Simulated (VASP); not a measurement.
A run of VASP 6.6.1 is set up as follows.

Contents of INCAR:

```
SYSTEM = BRu16
PREC = Accurate
ENCUT = 420
EDIFF = 1E-6
ISMEAR = -1
SIGMA = 0.5
LREAL = .FALSE.
LASPH = .TRUE.
NELM = 120
ALGO = Normal
ISIF = 2
LWAVE = .FALSE.
LCHARG = .FALSE.
GGA = PE
NBANDS = 128
GGA_COMPAT = .FALSE.
```

KPOINTS

```
Automatic mesh
0
G
  4 4 2
  0 0 0
```

POSCAR

```
BRu16
1.0
    5.4830553700      0.0000000600      0.0000000000
   -2.7415277300      4.7484652100      0.0000000000
    0.0000000000      0.0000000000      8.7086425000
Ru B
16 1
Direct
    0.1668714350      0.3336644410      0.1231886600
    0.3243898174      0.1487573246      0.3657588424
    0.1486081604      0.3245408617      0.6330218516
    0.3335152662      0.1670133285      0.8756000720
    0.1668265048      0.8336333562      0.1143441128
    0.3243853717      0.6760938195      0.3657702105
    0.1668308824      0.8336537839      0.6276034411
    0.3335169154      0.6669506546      0.8755977754
    0.6668116273      0.3336665406      0.1231865931
    0.8334975424      0.1669861555      0.3711802385
    0.6759453072      0.3245334843      0.6330251816
    0.8334934015      0.1669610948      0.8844422078
    0.6668029050      0.8335933370      0.1231883155
    0.8517273208      0.6760982353      0.3657661915
    0.6759496817      0.8518777711      0.6330143877
    0.8334508917      0.6669498059      0.8755990385
    0.5001643736      0.5003005950      0.4993916101
```

Potentials or basis: VASP PAW PBE potentials, release 64 (Ru_pv, B).

Run with:

```bash
$ cat potpaw_PBE.64/Ru_pv/POTCAR potpaw_PBE.64/B/POTCAR > POTCAR
$ mpirun -np 1 vasp_std > vasp.out
```

Question: Predict the band gap on the k mesh.

Answer: Zero (an odd number of electrons rules out a gap without spin polarisation).

Question: Predict the largest force.

Answer: 0.050 eV/Å.

Question: Predict the pressure.

Answer: 9.8 GPa.

Stress tensor (GPa, compression positive):
```
 9.22  0.00  0.00
 0.00  9.22  0.00
 0.00  0.00 10.93
```

Caveat: the k points lie up to 0.36 Å⁻¹ apart, too coarse for converged energies and pressures of a metal; so wide a smearing shifts energies and pressures.

The PBE single point behind this (17 atoms in its input) needed 30 min of wall time on one MPI rank of AMD EPYC 7R43 (Zen 3). The host was shared, so the time is rough.

A closer look at the VASP input:

The output of the VASP run above holds a warning:

```
Your highest band is occupied at some k-points! Unless you are
performing a calculation for an insulator or semiconductor, without
unoccupied bands, you have included TOO FEW BANDS!! Please increase
the parameter NBANDS in file INCAR to ensure that the highest band
is unoccupied at all k-points. It is always recommended to include
a few unoccupied bands to accelerate the convergence of
molecular-dynamics runs (even for insulators or semiconductors),
since the presence of unoccupied bands improves wavefunction
prediction and helps to suppress 'band-crossings'.
```

With 128 bands the highest one wasn't always empty. A run without an empty band can't tell whether further states should be occupied, and if they should, its results are off.

The run was repeated with this line in the INCAR, all else as before:

```
NBANDS = 180
```

The warning no longer appears.

|  | first run | second run |
| --- | --- | --- |
| energy per atom, σ → 0 (eV) | -9.0266 | -9.0104 |
| pressure (GPa) | 9.79 | 10.69 |
| largest force on an atom (eV/Å) | 0.050 | 0.017 |

With the change the energy per atom rises by 0.0162 eV and the pressure rises by 0.90 GPa. As far as this setting goes, the second run's values are the better ones. The other settings and the input cell are as before, and weren't tested.

Both runs used VASP 6.6.1, the later one in a build with local bug fixes that don't change this comparison. The second took 13 min on one core of an Intel Xeon Platinum 8375C, on a shared host.
